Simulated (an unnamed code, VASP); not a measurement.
# MoSe2: VASP beside the unnamed code, part 2 of 2

Aim: how closely do two programs agree when they are given the same cell, functional and k mesh? The cell is taken from a series of runs on this material, whose earlier steps may have relaxed, scaled, displaced or heated it; both programs get it as it stands.

VASP 6.6.1 and the unnamed code.

So far: The structure; VASP: zone-centre phonons, PBEsol.

## Step 3: unnamed code: zone-centre phonons, PBEsol

Level of this step: the unnamed code beside VASP: Kohn-Sham DFT, plane waves, PBEsol (unnamed code).

The unnamed code runs on its PAW soft_1 files.

The same cell, functional, mesh and smearing now go to the unnamed code, which takes its cutoff from its data sets.

File input.yaml:

```yaml
crystal:
  lattice:
    - [3.2812242276, 0.0, 0.0]
    - [-1.6406121138, 2.7859054281, 0.0]
    - [0.0, 0.0, 29.9272]
  atoms:
    - { symbol: Mo, position: [0.0, 0.0, 0.3341441899] }
    - { symbol: Se, position: [0.3355535775, 0.6711071549, 0.3912862749] }
    - { symbol: Se, position: [0.6644464225, 0.3288928451, 0.2770021049] }
  periodic: [true, true, false]
kpoints:
  mp_grid: { grid: [15, 15, 1] }
hamiltonian:
  xc: pbesol
  pseudopotentials: { kind: paw, paw: { folder: soft_1 }, xc_functional: pbe }
scf:
  occupations: { method: methfessel_paxton, width: 0.2 }
output:
  eigenvalues: true
phonons:
  method: dfpt
```

Started as:

```bash
dft run input.yaml --threads 4 --pin off --max-ram 16384MiB --backend cpu --events-out ev --progress --plain --runs-dir out
```

Numbers of over 12 decimals in the logs are rounded to 6 here.

The log of the run:

```text
Warning: crystal.symmetry: narrowed to the stabiliser of the run's FFT grids — unitary ops 4 → 2. A phonons.method: dfpt run fills in the rows of the dynamical matrix that it does not solve by its symmetry operations, which is exact only for operations that map its FFT grids onto themselves: filled in by any other, the frequencies could depend on the order in which like atoms are typed, or, by more than the grids' own error, on where the crystal sits among the grids' points. Excluded: 2 operations. The run can therefore solve more perturbations, solve them on more k-points, or both, and cost more. [rest of the remark cut]
Engine: dft, aarch64-unknown-linux-gnu
Pseudopotentials: kind: paw
Pseudopotential: Mo, paw, valence charge 14, recommended cutoff 420 eV (normal), soft_1/Mo.paw
Pseudopotential: Se, paw, valence charge 16, recommended cutoff 420 eV (normal), soft_1/Se.paw
Functional definition: PBEsol
  exchange = pbesol_x
  correlation = pbesol_c
Crystal: 3 atoms, lattice volume = 273.570 Å³
Basis set: ecut = 420 eV, 5441 PW (Γ), exchange–correlation on 48×48×432 points (8 copies of the dense FFT grid, shifted against one another)
Bands: 28, of which v1, the nominal top of the filled ones, is band 23 counted from 1 (22 counted from 0)
Symmetry: 4 space group operations
k-points: 64 of 225 (irreducible under 2 space group operations, time reversal used)
Non-local potential: Mo, projectors of the file, l = 0: 3, l = 1: 2, l = 2: 2, l = 3: 1
Non-local potential: Se, projectors of the file, l = 0: 2, l = 1: 2, l = 2: 3, l = 3: 1
PAW form: soft (Blöchl's): semilocal exchange-correlation on the pseudo side does not see the compensation charge
PAW frozen core: Mo, regenerated for the run's functional, and the local potential with it (the file was generated under x = pbe(κ = 0.804, μ = 0.219515), c = pbe(β = 0.066725))
PAW frozen core: Se, regenerated for the run's functional, and the local potential with it (the file was generated under x = pbe(κ = 0.804, μ = 0.219515), c = pbe(β = 0.066725))
PAW one-centre angular grid: Mo, 590 points (default); XC on 64 Gauss nodes
PAW one-centre angular grid: Se, 590 points (default); XC on 64 Gauss nodes
Initial density: superposition of atomic densities (neutral atoms: chi_scale 0, normalization atom)
Initial wavefunctions: pseudopotential atomic-orbital guess
Functional: x = pbesol(κ = 0.804, μ = 0.123457), c = pbesol(β = 0.046)
SCF iter   1: F=—  HF=-15748.385857 eV  |F-HF|=—  |Δ(HF+E_count)|=         —  Δρ=3.32e-2  dr2=4.62e0  ethr=3.10e-3  ⟨swp⟩=13.0  Hψ=12100  notcnv=0
preconditioner: auto → LDOS  [metal: Δε(μ)=0.006 eV  Ē_g=8.950 eV  σ=0.200 eV  W_gap=0.03  n_scr=18 (ndim 8)  ℏωp=9.5 eV  f_vac=0.754  D(μ)=1.46/eV (n_scr^D=8)  β→1.0]
SCF iter   2: F=—  HF=-15747.709976 eV  |F-HF|=—  |Δ(HF+E_count)|=   6.76e-1  S|Δr|=    0.00e0  Δρ=2.25e-2  dr2=1.70e0  ethr=3.10e-3  ⟨swp⟩=3.9  Hψ=5024  notcnv=0  defer=14
SCF iter   3: F=—  HF=-15747.335589 eV  |F-HF|=—  |Δ(HF+E_count)|=   3.74e-1  S|Δr|=    0.00e0  Δρ=4.02e-3  dr2=7.03e-2  ethr=3.10e-3  ⟨swp⟩=3.2  Hψ=4364  notcnv=0  defer=9
SCF iter   4: F=—  HF=-15747.326087 eV  |F-HF|=—  |Δ(HF+E_count)|=   9.50e-3  S|Δr|=    0.00e0  Δρ=8.19e-4  dr2=1.59e-3  ethr=1.53e-4  ⟨swp⟩=3.1  Hψ=3505  notcnv=0  defer=4
SCF iter   5: F=—  HF=-15747.325495 eV  |F-HF|=—  |Δ(HF+E_count)|=   5.93e-4  S|Δr|=    0.00e0  Δρ=2.55e-4  dr2=2.04e-4  ethr=3.45e-6  ⟨swp⟩=4.5  Hψ=4479  notcnv=0  defer=4
SCF iter   6: F=—  HF=-15747.325533 eV  |F-HF|=—  |Δ(HF+E_count)|=   3.84e-5  S|Δr|=    0.00e0  Δρ=4.86e-5  dr2=8.39e-6  ethr=4.43e-7  ⟨swp⟩=2.6  Hψ=2569  notcnv=0  defer=4
SCF iter   7: F=—  HF=-15747.325534 eV  |F-HF|=—  |Δ(HF+E_count)|=   6.63e-7  S|Δr|=    0.00e0  Δρ=1.32e-5  dr2=5.24e-7  ethr=1.82e-8  ⟨swp⟩=3.8  Hψ=3570  notcnv=0  defer=4
SCF iter   8: F=—  HF=-15747.325526 eV  |F-HF|=—  |Δ(HF+E_count)|=   8.10e-6  S|Δr|=    0.00e0  Δρ=1.93e-6  dr2=3.17e-8  ethr=1.14e-9  ⟨swp⟩=3.4  Hψ=3380  notcnv=0  defer=4
SCF iter   9: F=—  HF=-15747.325526 eV  |F-HF|=—  |Δ(HF+E_count)|=   2.73e-8  S|Δr|=    0.00e0  Δρ=6.69e-7  dr2=1.74e-9  ethr=6.89e-11  ⟨swp⟩=3.2  Hψ=3421  notcnv=0  defer=4
SCF iter  10: F=—  HF=-15747.325526 eV  |F-HF|=—  |Δ(HF+E_count)|=   1.04e-9  S|Δr|=    0.00e0  Δρ=2.12e-7  dr2=3.07e-10  ethr=3.77e-12  ⟨swp⟩=3.9  Hψ=4319  notcnv=0  defer=4
SCF iter  11: F=-15747.325526 eV  HF=-15747.325526 eV  |F-HF|=2.26e-10  |Δ(HF+E_count)|=  5.78e-10  S|Δr|=    0.00e0  Δρ=3.00e-8  dr2=2.02e-12  ethr=1.00e-12  ⟨swp⟩=15.6  Hψ=15641  notcnv=0
SCF 1 converged in 11 iterations: F = -15747.325526 eV  dr2 = 2.02e-12
  greatest PAW one-centre occupation: 1.000 electrons in one spin orbital (limit 2), on the Se atom at site 2 (counted from 0), in its partial waves of l = 2
DFPT response loops at Γ: preconditioner auto → none (partly filled bands, converged f_vac=0.761); β = 0.50; Broyden in place of MSR1
SCF converged after 11 iterations
Stability not checked: this state was not tested for a lower state beside it, because cold or Methfessel-Paxton smearing, or corrected tetrahedra, fill the levels in a way that the test cannot read (fill_not_monotonic; see scf.lower_state_search)
Free energy (F): -15747.325526 eV
Harris-Foulkes:  -15747.325526 eV  (|F-HF|=2.26e-10)
Internal energy: -15747.326055 eV  (E = F + TS)
E sigma→0 (E₀):  -15747.325658 eV
Entropy (-TS):   0.000529 eV (0.176 meV/atom)
Fermi energy:    -4.578259 eV
Step filling:    the computed levels leave a gap of 0.0151 eV = 0.1 smearing widths at the electron count; against every level under it full and every level over it empty, smearing changes F+E_penalty+E_count by +0.105 meV and its σ→0 estimate by -0.028 meV
--- Per-component energies (eV) ---
  E_band       = -1616.543564
  E_kinetic    = 644.056098
  E_local      = -126293.586034  (includes V_loc(G=0)·N_el)
  E_nonlocal   = -554.266973
  E_hartree    = 62763.421349
  E_xc         = -344.308390
  E_vxc        = -399.796843  (∫ρ·V_xc dr)
  E_paw        = -7327.251237  (= ΣΔE_a)
  E_vpaw       = -539.791668  (= ΣTr[D̂ρ^β])
  E_aug_tail   = -0.000707  (compensation charges beyond the density's cutoff)
  E_ewald      = 55362.383637
  E_core_change = 2.226204  (= ΣΔE_core)
  E_smearing   = 0.000529  (= −TS)
  E_closure    = 0.000000  (closes the sum)
  Σ components = -15747.325526   (vs F -15747.325526, Δ=0.00e0)
--- Band table (eV; the first three rows and the last of 64) ---
  k-point 0: bands = [... 19 lower, -7.6466, -5.9303, -5.4749, -5.2978, -4.0881, -3.9190, -1.2522 (-1.2521°), -1.1737, ... 1 higher]
  k-point 1: bands = [... 19 lower, -7.2091, -5.9745, -5.6490, -5.4983, -4.0788, -3.9580, -1.5513 (-1.5513°), -1.3164, ... 1 higher]
  k-point 2: bands = [... 19 lower, -7.0158, -6.4505, -5.9745, -5.7318, -4.2502, -3.7564, -2.2159, -1.4385, ... 1 higher]
  k-point 63: bands = [... 19 lower, -8.6344, -8.3065, -7.4237, -4.8974, -4.4363, -3.1454, -2.7484, -1.0352, ... 1 higher]
  ° read free of the cell's end (the report's vacuum.weakly_bound_levels)
--- Phonons (Γ-DFPT): 9 representative perturbations + reference, on 64 of 225 k-points (Σ response iterations 45) ---
  ASR residual: 3.555e-5 → 0.000e0 eV/Å²; symmetrization residual: 1.320e-5 eV/Å²
  The last average, over the group as it would stand without the narrowing to the FFT grids, took up to 7.369e-6 eV/Å² of the zone centre's force constants
  ASR residual per site (eV/Å²): 2.93e-5 2.79e-5 3.56e-5
  Γ frequencies (cm⁻¹): 0.00 0.00 0.00 154.18 155.52 188.68 198.37 222.96 298.39
  non-analytic LO–TO correction: not included (Born effective charges unavailable; polar crystals: no LO–TO splitting at Γ)
```

Elapsed: 2.9 min, on 4 threads of Arm Neoverse V1, shared host; peak memory 1.8 GiB.

## Step 4: Comparison

Known differences besides the potentials themselves: the unnamed code cuts the interaction across the vacuum, VASP repeats the sheet with a dipole correction (LDIPOL); the data sets hold 46 valence electrons in the unnamed code (on its PAW soft_1 files) and 26 in VASP; the cutoff is 420 eV in the unnamed code and 500 eV in VASP; the unnamed code makes its cores anew for this functional, VASP keeps those of its PBE data sets. Total energies have different zeros and are not compared.

Compared:

| quantity | unnamed code | VASP | difference |
| --- | --- | --- | --- |
| frequency 1 of the sorted lists (cm⁻¹) | 0.0 | -160.3 | +160.3 |

That frequency is where the two lists differ most. Here are all the zone-centre modes by rising frequency (cm⁻¹; imaginary ones negative). Three are rigid translations and should lie at zero:

| program | modes |
| --- | --- |
| unnamed code | 0.0, 0.0, 0.0, 154.2, 155.5, 188.7, 198.4, 223.0, 298.4 |
| VASP | -160.3, -0.1, -0.1, 154.4, 155.8, 189.3, 199.0, 224.0, 397.1 |

Not compared: the zone-centre modes one by one (VASP has an acoustic mode far from zero). Where the cell holds vacuum, a pressure given here is an average over it and none of the material.

## Step 5: Outcome

```json
{"difference in frequency 1 of the sorted lists (zone-centre phonons, PBEsol)": "160 cm⁻¹"}
```

The difference in frequency 1 of the sorted lists is 160 cm⁻¹ (zone-centre phonons, PBEsol). The data sets hold unlike numbers of valence electrons (46 in the unnamed code and 26 in VASP), so part of the differences may come from the potentials. What causes the difference of the zone-centre phonons, PBEsol pair stays open here. Such differences can come from data sets, numerical settings and the points named under the comparisons, not from the functional's error against experiment.

## Correction: the dipole correction in a response run

The run discussed here is from an earlier part, so its input isn't shown above.

The input of VASP's phonon run of MoSe2 at PBEsol combines linear response (IBRION = 8) with the dipole correction (LDIPOL). VASP doesn't warn of that, but in this version the combination can spoil the modes that move atoms along the normal. The modes show it: a free slab can be moved in any direction at no cost, so three of them must be zero, yet only two lie within 10 cm⁻¹ of zero.

The rerun leaves the dipole correction out. Changes to INCAR:

```diff
-LDIPOL = .TRUE.
-IDIPOL = 3
-DIPOL = 0.5 0.5 0.334
-LVHAR = .TRUE.
-KPAR = 2
+KPAR = 8
```

KPAR shares the k points among the ranks. The runs of the test:

| run | LDIPOL |
| --- | --- |
| first run | on |
| rerun | off |
| finite displacements | on |

The modes in cm⁻¹, with imaginary ones negative and each column sorted, so that a row need not be the same vibration throughout:

| no. | first run | rerun | finite displacements | unnamed code, unchanged |
| --- | --- | --- | --- | --- |
| 1 | -160.3 | -0.1 | -0.1 | 0.0 |
| 2 | -0.1 | -0.1 | 0.0 | 0.0 |
| 3 | -0.1 | -0.1 | 0.0 | 0.0 |
| 4 | 154.4 | 154.4 | 154.4 | 154.2 |
| 5 | 155.8 | 155.8 | 155.8 | 155.5 |
| 6 | 189.3 | 189.3 | 189.4 | 188.7 |
| 7 | 199.0 | 198.9 | 198.9 | 198.4 |
| 8 | 224.0 | 223.8 | 223.8 | 223.0 |
| 9 | 397.1 | 299.8 | 299.7 | 298.4 |

Finite displacements (IBRION = 6) are an independent check, and do work with the dipole correction. Row by row, the rerun and that check differ by at most 0.1 cm⁻¹. The first run was on 2 MPI ranks of Intel Xeon Platinum 8488C (Sapphire Rapids), shared host. The new runs used another build of VASP 6.6.1, on 8 MPI ranks of AMD EPYC (Zen 4) in a virtual machine, shared host.

Row by row, the first run and the rerun differ most at no. 1 (-160.3 against -0.1 cm⁻¹) and no. 9 (397.1 against 299.8 cm⁻¹). Row by row, the rerun and the unnamed code differ by at most 1.4 cm⁻¹. These values supersede the first ones. Other numbers and conclusions above still rest on the first settings, and may be off too.

[Lines on the potential files, build, host, timing and source positions are cut from VASP's logs without a mark.]

[Logs are printed without paths, hosts, clocks, repeated set-up lines and the standing remarks that a program may print on its own settings, such as how far it seeks lower states.]

[Hosts, paths, dates, database ids (printed as entryN), source tags and the programs' standing remarks are cut or masked in the printed files.]

[VASP runs that did not converge can be left out without a line of their own.]
